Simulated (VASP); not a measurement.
A run of VASP 6.6.1 is set up as follows.

File INCAR:

```
PREC = Accurate
ENCUT = 600
EDIFF = 1E-6
ISMEAR = -1
SIGMA = 0.05
LREAL = F
LASPH = T
NELM = 60
ALGO = Normal
ISIF = 3
LWAVE = F
LCHARG = F
LMAXMIX = 4
LDAU = T
LDAUTYPE = 2
LDAUL = -1 -1 2
LDAUU = 0 0 8
LDAUJ = 0 0 0
LDAUPRINT = 1
GGA = PE
IBRION = 2
NSW = 60
EDIFFG = -0.01
```

KPOINTS

```
Automatic mesh
0
Gamma
  5 5 5
```

Contents of POSCAR:

```
SrB3Pt
1.0
    4.5405600000      0.0000000000      0.0000000000
    0.0000000000      4.5405600000      0.0000000000
    0.0000000000      0.0000000000      4.5405600000
Sr B Pt
1 3 1
Direct
    0.0000000000      0.0000000000      0.0000000000
    0.5000000000      0.0000000000      0.0000000000
    0.0000000000      0.5000000000      0.0000000000
    0.0000000000      0.0000000000      0.5000000000
    0.5000000000      0.5000000000      0.5000000000
```

Potentials or basis: VASP PAW PBE potentials, release 64 (Sr_sv, B, Pt).

Run with:

```bash
$ cat potpaw_PBE.64/Sr_sv/POTCAR potpaw_PBE.64/B/POTCAR potpaw_PBE.64/Pt/POTCAR > POTCAR
$ mpirun -np 1 vasp_std > vasp.out
```

Problem. Predict the space group after relaxing (to 0.05 Å).

Solution. Pm-3m (No. 221).

Problem. Predict the relaxed volume.

Solution. 22.79 Å³/atom.

Problem. Predict the band gap on the k mesh.

Solution. None (metal or under the smearing width).

Problem. Predict the relaxed cell.

Solution. a = 4.848 Å, b = 4.848 Å, c = 4.848 Å, α = 90.00°, β = 90.00°, γ = 90.00°.

Eigenvalues of the final occupation matrices:
```csv
site,spin,trace,eigenvalues
site 5 d,1,4.60,0.90 0.90 0.90 0.96 0.96
site 5 d,2,4.60,0.90 0.90 0.90 0.96 0.96
```

Caveat: the volume moved by over 15 % at a fixed basis, so the end points are rough; U without spin polarisation on a metal has little footing; the U is typed as a test and isn't derived for this compound. The run has no spin-orbit coupling, so splittings on Pt are missing.

Cost: the PBE+U cell relaxation behind this (5 atoms in its input) took 47 s on one MPI rank of AMD EPYC 9R45 (Zen 5). The host was shared with other jobs, which can slow a run.

Follow-up:

The output of the VASP run above holds a warning:

```
Your highest band is occupied at some k-points! Unless you are
performing a calculation for an insulator or semiconductor, without
unoccupied bands, you have included TOO FEW BANDS!! Please increase
the parameter NBANDS in file INCAR to ensure that the highest band
is unoccupied at all k-points. It is always recommended to include
a few unoccupied bands to accelerate the convergence of
molecular-dynamics runs (even for insulators or semiconductors),
since the presence of unoccupied bands improves wavefunction
prediction and helps to suppress 'band-crossings'.
```

With 18 bands the highest one wasn't always empty. A run without an empty band can't tell whether further states should be occupied, and if they should, its results are off.

The run was repeated with this line in the INCAR, and nothing else changed:

```
NBANDS = 26
```

The warning no longer appears.

|  | first run | second run |
| --- | --- | --- |
| relaxed volume per atom (Å³) | 22.79 | 22.79 |
| relaxed length of the first cell vector (Å) | 4.848 | 4.848 |

Here the values hardly move, which could only be known by checking.

Both runs used VASP 6.6.1, the later one in a build with local bug fixes. The second took 66 s on one core of an Intel Xeon 6975P-C, on a shared host.
